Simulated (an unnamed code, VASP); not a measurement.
# Cross-check of InGa5As5P between VASP and the unnamed code, part 2 of 2

Aim: how closely do two programs agree when they are given the same cell, functional and k mesh? The cell is taken from a series of runs on this material, whose earlier steps may have relaxed, scaled, displaced or heated it; both programs get it as it stands.

VASP 6.6.1 and the unnamed code.

So far: Starting point; VASP: G0W0 gap, PBEsol.

### Step 3. The unnamed code: G0W0 gap, PBEsol

Level of this step: the unnamed code beside VASP: G0W0 on Kohn-Sham DFT, plane waves, PBEsol (unnamed code).

The unnamed code runs on its PAW soft_1 files.

The same cell, functional and mesh now go to the unnamed code, which takes its cutoff from its data sets.

Contents of input.yaml:

```yaml
crystal:
  lattice:
    - [4.0297510915, 0.0, 0.0]
    - [0.0, 4.0230831466, 0.0]
    - [0.0, 0.0, 17.0896678541]
  atoms:
    - { symbol: In, position: [0.0, 0.0, 0.051311497] }
    - { symbol: P, position: [0.5, 0.0, 0.1408201969] }
    - { symbol: Ga, position: [0.5, 0.5, 0.2165492488] }
    - { symbol: As, position: [0.0, 0.5, 0.2986497971] }
    - { symbol: Ga, position: [0.0, 0.0, 0.3808264573] }
    - { symbol: As, position: [0.5, 0.0, 0.4629574688] }
    - { symbol: Ga, position: [0.5, 0.5, 0.5452768029] }
    - { symbol: As, position: [0.0, 0.5, 0.6273725276] }
    - { symbol: Ga, position: [0.0, 0.0, 0.7097326253] }
    - { symbol: As, position: [0.5, 0.0, 0.7918639746] }
    - { symbol: Ga, position: [0.5, 0.5, 0.8743633287] }
    - { symbol: As, position: [0.0, 0.5, 0.9555952554] }
kpoints:
  mp_grid: { grid: [4, 4, 2] }
hamiltonian:
  xc: pbesol
  pseudopotentials: { kind: paw, paw: { folder: soft_1 }, xc_functional: pbe }
scf:
  occupations: { method: fixed }
gw:
  n_empty_bands: 292
  ecut_chi: 60
  qp_bands: [v4, c4]
  qp_kpoints: band_edges
  screening: { model: contour_deformation }
```

Started as:

```
dft run input.yaml --threads 3 --pin off --max-ram 92160MiB --backend cuda --events-out ev --progress --plain --runs-dir out --devices 1 --max-vram 13GiB
```

Numbers of over 12 decimals in the logs are rounded to 6 here.

What it wrote:

```text
GPUs: using 1 of 1 available (devices: 1).
Engine: dft, x86_64-unknown-linux-gnu
Pseudopotentials: kind: paw
Pseudopotential: In, paw, valence charge 13, recommended cutoff 420 eV (normal), soft_1/In.paw
Pseudopotential: P, paw, valence charge 5, recommended cutoff 420 eV (normal), soft_1/P.paw
Pseudopotential: Ga, paw, valence charge 13, recommended cutoff 420 eV (normal), soft_1/Ga.paw
Pseudopotential: As, paw, valence charge 15, recommended cutoff 420 eV (normal), soft_1/As.paw
Functional definition: PBEsol
  exchange = pbesol_x
  correlation = pbesol_c
device memory: the entry about to start is reckoned to put 4.7 GiB on a device that reports 46.5 GiB free (of which the cap on the GPU budget leaves the run 13.0 GiB)
GPU FFT provider: cuFFT
GPU libraries: cuBLAS 13.8.2, cuFFT 12.4.0, cuSOLVER 12.3.4
Crystal: 12 atoms, lattice volume = 277.058 Å³
Basis set: ecut = 420 eV, 5449 PW (Γ)
Bands: 95, of which v1, the nominal top of the filled ones, is band 79 counted from 1 (78 counted from 0)
Symmetry: 4 space group operations
Space group: Pmm2 (ITA 25), of the structure as read, at distance tolerance 6.5e-5 Å
k-points: 18 of 32
Non-local potential: In, projectors of the file, l = 0: 2, l = 1: 2, l = 2: 2, l = 3: 1
Non-local potential: P, projectors of the file, l = 0: 2, l = 1: 2, l = 2: 1
Non-local potential: Ga, projectors of the file, l = 0: 2, l = 1: 2, l = 2: 3, l = 3: 1
Non-local potential: As, projectors of the file, l = 0: 2, l = 1: 2, l = 2: 3, l = 3: 1
PAW form: soft (Blöchl's): semilocal exchange-correlation on the pseudo side does not see the compensation charge
PAW frozen core: In, regenerated for the run's functional, and the local potential with it (the file was generated under x = pbe(κ = 0.804, μ = 0.219515), c = pbe(β = 0.066725))
PAW frozen core: P, regenerated for the run's functional, and the local potential with it (the file was generated under x = pbe(κ = 0.804, μ = 0.219515), c = pbe(β = 0.066725))
PAW frozen core: Ga, regenerated for the run's functional, and the local potential with it (the file was generated under x = pbe(κ = 0.804, μ = 0.219515), c = pbe(β = 0.066725))
PAW frozen core: As, regenerated for the run's functional, and the local potential with it (the file was generated under x = pbe(κ = 0.804, μ = 0.219515), c = pbe(β = 0.066725))
PAW one-centre angular grid: In, 590 points (default); XC on 64 Gauss nodes
PAW one-centre angular grid: P, 110 points (default); XC on 64 Gauss nodes
PAW one-centre angular grid: Ga, 590 points (default); XC on 64 Gauss nodes
PAW one-centre angular grid: As, 590 points (default); XC on 64 Gauss nodes
Initial density: superposition of atomic densities (chi_scale 0.1, normalization cell, long waves kept (reshape's long-wave potential 0.53 eV rms))
Initial wavefunctions: pseudopotential atomic-orbital guess
GPU buffer pool allocated for 87480 grid points (all kernels)
GPU transforms: local potential and band sums: pruned to the plane-wave sphere, on 27×27×120
Functional: x = pbesol(κ = 0.804, μ = 0.123457), c = pbesol(β = 0.046)
SCF iter   1: F=—  HF=-49050.951426 eV  |F-HF|=—  |Δ(HF+E_count)|=         —  Δρ=4.15e-2  dr2=5.53e0  ethr=3.10e-3  ⟨swp⟩=5.0  Hψ=5672  notcnv=0  defer=226
preconditioner: auto → Resta (q_TF=auto, 2.485 Å⁻¹)  ε∞=3.6  [insulator: Δε(μ)=0.133 eV  Ē_g=14.331 eV  n_scr=84 (ndim 8)  ℏωp=23.2 eV  f_vac=0.001  ε∞_Penn≈3.6]
SCF iter   2: F=—  HF=-49050.176005 eV  |F-HF|=—  |Δ(HF+E_count)|=   7.75e-1  Δρ=2.32e-2  dr2=1.27e0  ethr=3.10e-3  ⟨swp⟩=2.2  Hψ=2069  notcnv=0  defer=220
SCF iter   3: F=—  HF=-49049.968365 eV  |F-HF|=—  |Δ(HF+E_count)|=   2.08e-1  Δρ=1.06e-2  dr2=3.64e-1  ethr=8.05e-4  ⟨swp⟩=2.2  Hψ=1938  notcnv=0  defer=245
SCF iter   4: F=—  HF=-49049.908160 eV  |F-HF|=—  |Δ(HF+E_count)|=   6.02e-2  Δρ=1.82e-3  dr2=1.88e-2  ethr=2.30e-4  ⟨swp⟩=3.1  Hψ=2649  notcnv=0  defer=247
SCF iter   5: F=—  HF=-49049.908702 eV  |F-HF|=—  |Δ(HF+E_count)|=   5.42e-4  Δρ=1.03e-3  dr2=3.90e-3  ethr=1.19e-5  ⟨swp⟩=2.9  Hψ=3253  notcnv=0  defer=252
SCF iter   6: F=—  HF=-49049.909339 eV  |F-HF|=—  |Δ(HF+E_count)|=   6.37e-4  Δρ=4.55e-4  dr2=1.08e-3  ethr=2.47e-6  ⟨swp⟩=2.0  Hψ=2980  notcnv=0  defer=252
SCF iter   7: F=—  HF=-49049.909388 eV  |F-HF|=—  |Δ(HF+E_count)|=   4.96e-5  Δρ=1.07e-4  dr2=6.47e-5  ethr=6.80e-7  ⟨swp⟩=2.0  Hψ=2544  notcnv=0  defer=252
SCF iter   8: F=—  HF=-49049.909436 eV  |F-HF|=—  |Δ(HF+E_count)|=   4.76e-5  Δρ=4.86e-5  dr2=1.25e-5  ethr=4.10e-8  ⟨swp⟩=2.0  Hψ=3010  notcnv=0  defer=222
SCF iter   9: F=—  HF=-49049.909446 eV  |F-HF|=—  |Δ(HF+E_count)|=   1.02e-5  Δρ=2.08e-5  dr2=2.13e-6  ethr=7.89e-9  ⟨swp⟩=2.0  Hψ=2509  notcnv=0  defer=223
SCF iter  10: F=—  HF=-49049.909447 eV  |F-HF|=—  |Δ(HF+E_count)|=   1.01e-6  Δρ=8.84e-6  dr2=3.43e-7  ethr=1.35e-9  ⟨swp⟩=2.1  Hψ=2928  notcnv=0  defer=223
[...]
--- G₀W₀: contour deformation, 8 samples at zero and on the imaginary axis and 1 off it, 32 q-points, 292 empty bands' worth ---
  eigenvalues of the whole cell's RPA ε∞ on this k-mesh (on a slab, of 1 + 4πα/V) = 63.0262, 88.0921, 136.5254; static W/v taken at q = 0 is 0.006721
  gw.qp_kpoints: band_edges: 11 of 18 stored k-points solved, in 1 pass; an edge of the gap read off the rows below is read off those points alone
    valence top: of the k-points left out ik 3 came nearest to being solved in a further pass, in band 79 (counted from 1, as in the quasiparticle table): it holds the edge there only if its correction is more favourable than any solved in that band by at least 0.504 eV; those differ by 0.136 eV
    conduction bottom: of the k-points left out ik 3 came nearest to being solved in a further pass, in band 80 (counted from 1, as in the quasiparticle table): it holds the edge there only if its correction is more favourable than any solved in that band by at least 0.660 eV; those differ by 0.497 eV
  `?` marks the rows in doubt; gw_qp.tsv's column doubts and the gw_qp event give each row's grounds
    ik  band        ε_KS         Σx   Σc(E_QP)       V_xc       Z   E_QP_lin       E_QP  E_QP is
     0    76      6.8436   -16.0798     1.6968   -14.2586  0.7416     6.7185     6.7192  root
     0    77      7.5693   -16.1857     0.9536   -15.2019  0.7533     7.5390     7.5390  root
     0    78      7.6152   -16.8708     1.4604   -15.3382  0.7496     7.5428     7.5430  root
     0    79      7.6903   -16.7960     1.4441   -15.2842  0.7502     7.6224     7.6226  root
     0    80      8.0185   -11.8733    -3.1519   -15.7130  0.7635     8.7802     8.7063  root ?
     0    81      8.9314    -7.0372    -3.6668   -10.9293  0.7638     9.1597     9.1567  root
     0    82      9.0851    -7.5033    -3.6636   -11.4435  0.7619     9.3669     9.3618  root
     0    83      9.1887    -7.4522    -3.6727   -11.4051  0.7621     9.4743     9.4689  root
     1    76      7.2231   -16.5043     1.5569   -14.8471  0.7461     7.1223     7.1228  root
     1    77      7.2419   -16.5139     1.5528   -14.8678  0.7452     7.1483     7.1486  root
     1    78      7.3459   -16.5421     1.5145   -14.9369  0.7475     7.2548     7.2552  root
     1    79      7.4904   -16.4425     1.4813   -14.8828  0.7483     7.4118     7.4120  root
     1    80      8.8591    -7.8893    -3.5565   -11.7421  0.7606     9.1617     9.1555  root
     1    81      8.9480    -7.7670    -3.5640   -11.6129  0.7634     9.2353     9.2300  root
     1    82      9.1579   -10.3626    -3.3106   -14.1500  0.7546     9.6543     9.6345  root
     1    83      9.2519   -10.6287    -3.1983   -14.2807  0.7540     9.7227     9.7056  root
     2    76      6.7658   -15.9551     1.3706   -14.5070  0.7466     6.6881     6.6883  root
     2    77      6.7712   -16.3225     1.7626   -14.4356  0.7404     6.6462     6.6470  root
     2    78      6.8758   -15.8523     1.3268   -14.4504  0.7478     6.8005     6.8008  root
     2    79      7.3369   -16.7446     1.5805   -15.0775  0.7467     7.2500     7.2503  root
     2    80      9.0193    -9.8875    -3.4048   -13.8152  0.7594     9.5682     9.5422  root
     2    81      9.1975    -9.8013    -3.4759   -13.7869  0.7598     9.7312     9.7071  root
     2    82      9.4994    -7.6924    -3.7756   -11.7808  0.7594     9.8200     9.8122  root
     2    83      9.7457    -9.4276    -3.7607   -13.6898  0.7510    10.2712    10.2473  root
     4    76      6.4237   -16.2880     1.8834   -14.2605  0.7394     6.2785     6.2797  root
[...]
17    76      4.8072   -15.4292     2.2908   -12.9248  0.7179     4.5906     4.5936  root
    17    77      4.8121   -15.2202     2.2651   -12.7531  0.7168     4.6075     4.6102  root
    17    78      4.8331   -15.3935     2.3411   -12.8433  0.7147     4.6214     4.6240  root
    17    79      4.8543   -15.1625     2.1902   -12.7685  0.7201     4.6479     4.6506  root
    17    80      9.3438    -7.1983    -3.6010   -11.0302  0.7645     9.5779     9.5746  root
    17    81      9.5341    -7.0679    -3.6526   -10.9201  0.7645     9.7360     9.7337  root
    17    82      9.5658    -7.1247    -3.6588   -10.9862  0.7646     9.7709     9.7685  root
    17    83      9.6477    -6.9729    -3.6813   -10.8449  0.7639     9.8406     9.8385  root
```

It took 62 s on 1 × NVIDIA H100 80GB HBM3 (shared by up to 6 runs) with 3 threads of AMD EPYC 7R13 (Zen 3), shared host; peak memory 2.1 GiB.

In the SCF lines HF is the Harris–Foulkes energy and dr2 the Hartree energy of the density residual, in eV; the loop may stop once dr2 is under the threshold and the program's other checks hold. Hψ counts applications of the Hamiltonian.

### Step 4. Comparison

Known differences besides the potentials themselves: fixed occupations in the unnamed code, narrow Gaussian smearing in VASP; the data sets hold 158 valence electrons in the unnamed code (on its PAW soft_1 files) and 108 in VASP; the cutoff is 420 eV in the unnamed code and 430 eV in VASP; the unnamed code makes its cores anew for this functional, VASP keeps those of its PBE data sets; VASP leaves aspherical gradient terms in its spheres out (LASPH is not set), the unnamed code keeps them; the unnamed code integrates over frequency by contour deformation, VASP on a grid of NOMEGA points; the unnamed code's G0W0 levels solve the quasiparticle equation, VASP's are linearised. Total energies have different zeros and are not compared.

The two programs side by side:

| quantity | unnamed code | VASP | difference |
| --- | --- | --- | --- |
| G0W0 gap on the mesh (eV) | 1.08 | 1.17 | -0.08 |
| Kohn-Sham gap under it (eV) | 0.33 | 0.33 | 0.00 |

VASP's log warns that its frequency grid doesn't suit quasiparticle energies on this mesh.

### Step 5. Outcome

```
difference in G0W0 gap on the mesh (G0W0 gap, PBEsol) : -0.084 eV
```

In words: The difference in G0W0 gap on the mesh is -0.084 eV (G0W0 gap, PBEsol). The data sets hold unlike numbers of valence electrons (158 in the unnamed code and 108 in VASP), so part of the differences may come from the potentials. Such differences can come from data sets, numerical settings and the points named under the comparisons, not from the functional's error against experiment.

### Does the coarse frequency grid matter?

The run discussed here is shown in an earlier part, not in this one.

The log of VASP's G0W0 run holds a warning that should have been acted on:

```text
 -----------------------------------------------------------------------------
|                                                                             |
|           W    W    AA    RRRRR   N    N  II  N    N   GGGG   !!!           |
|           W    W   A  A   R    R  NN   N  II  NN   N  G    G  !!!           |
|           W    W  A    A  R    R  N N  N  II  N N  N  G       !!!           |
|           W WW W  AAAAAA  RRRRR   N  N N  II  N  N N  G  GGG   !            |
|           WW  WW  A    A  R   R   N   NN  II  N   NN  G    G                |
|           W    W  A    A  R    R  N    N  II  N    N   GGGG   !!!           |
|                                                                             |
|     Automatic setting of frequency mesh for GW failed. Frequency mesh       |
|     properly not suitable for determining QP energies. Consider             |
|     increasing number of kpoints.                                           |
|                                                                             |
 -----------------------------------------------------------------------------
```

The input set NOMEGA = 64 and nothing else about the grid, which reaches 166 eV with a spacing of 0.56 eV near 10 eV. Its first step, 0.19 eV, is too large beside a starting gap of 0.33 eV. The warning suggests more k points, but the grid itself can be refined on the same mesh. Unless CSHIFT is set, fewer frequencies also mean a wider broadening of the response, and a wide broadening shifts the quasiparticle levels.

The cure is more frequencies, with the end of the grid's dense part (OMEGAMAX) set by hand. CSHIFT is fixed as well, or the broadening would change with every grid. After a fresh ground state and empty bands, the GW step runs with these changes:

```diff
-NOMEGA = 64
+NOMEGA = 384
+MAXMEM = 1400
+OMEGAMAX = 30
+CSHIFT = 0.2
```

MAXMEM only caps each rank's memory. Started by `mpirun -np 32 vasp_std`, it gives these band edges in OUTCAR:

```text
 k-point   1 :       0.0000    0.0000    0.0000
  band No.  KS-energies  QP-energies   sigma(KS)   V_xc(KS)     V^pw_x(r,r')   Z            occupation Imag(sigma)
    ...
     54       3.8030       3.7642     -11.9289     -11.8775     -13.3801       0.7549       2.0000       0.0334
     55       4.1324       4.9279     -10.4493     -11.4857      -7.6697       0.7675       0.0000      -0.0358
```

One finer run alone wouldn't show convergence, so it is part of a series:

| run | NOMEGA | OMEGAMAX (eV) | CSHIFT (eV) | spacing near 10 eV (eV) | grid warning | gap (eV) |
| --- | --- | --- | --- | --- | --- | --- |
| first run | 64 | default | default | 0.56 | yes | 1.168 |
| the same again | 64 | default | default | 0.56 | yes | 1.168 |
| test | 192 | 30 | 0.4 | 0.12 | no | 1.201 |
| test | 192 | 30 | 0.2 | 0.12 | no | 1.164 |
| rerun | 384 | 30 | 0.2 | 0.13 | no | 1.164 |
| test | 384 | 30 | 0.1 | 0.13 | no | 1.146 |

Doubling the grid from 192 to 384 points moves the gap by 1 meV, and the warning is gone. By the logs the larger grid is no finer near 10 eV, so it doesn't test the spacing there. Halving the broadening from 0.4 to 0.2 eV moves it by 37 meV, and halving it again by 18 meV. Apart from that spacing, that leaves about 0.04 eV of doubt from the frequency integration. Differences are taken before rounding. The first run was on 16 MPI ranks of Intel Xeon Platinum 8488C (Sapphire Rapids), shared host. The new runs used another build of VASP 6.6.1, on 32 MPI ranks of AMD EPYC (Zen 3) in a virtual machine, shared host.

The gap goes from 1.168 to 1.164 eV. So the coarse grid happened to matter little here, which only the rerun could show. Convergence in the bands, the response cutoff and the k mesh is a separate matter, which this test doesn't settle.

Beside the unnamed code, whose run is unchanged:

| quantity (eV) | unnamed code | VASP, first | VASP, rerun | difference, first | difference, rerun |
| --- | --- | --- | --- | --- | --- |
| G0W0 gap | 1.08 | 1.17 | 1.16 | -0.08 | -0.08 |

The two programs' G0W0 gaps were 0.08 eV apart, and now are 0.08 eV apart. Mending VASP's frequency grid hardly changes that.

[Lines on the potential files, build, host, timing and source positions are cut from VASP's logs without a mark.]

[Logs are printed without paths, hosts, clocks, repeated set-up lines and the standing remarks that a program may print on its own settings, such as how far it seeks lower states.]

[Hosts, paths, dates, database ids (printed as entryN), source tags and the programs' standing remarks are cut or masked in the printed files.]

[VASP runs that did not converge can be left out without a line of their own.]
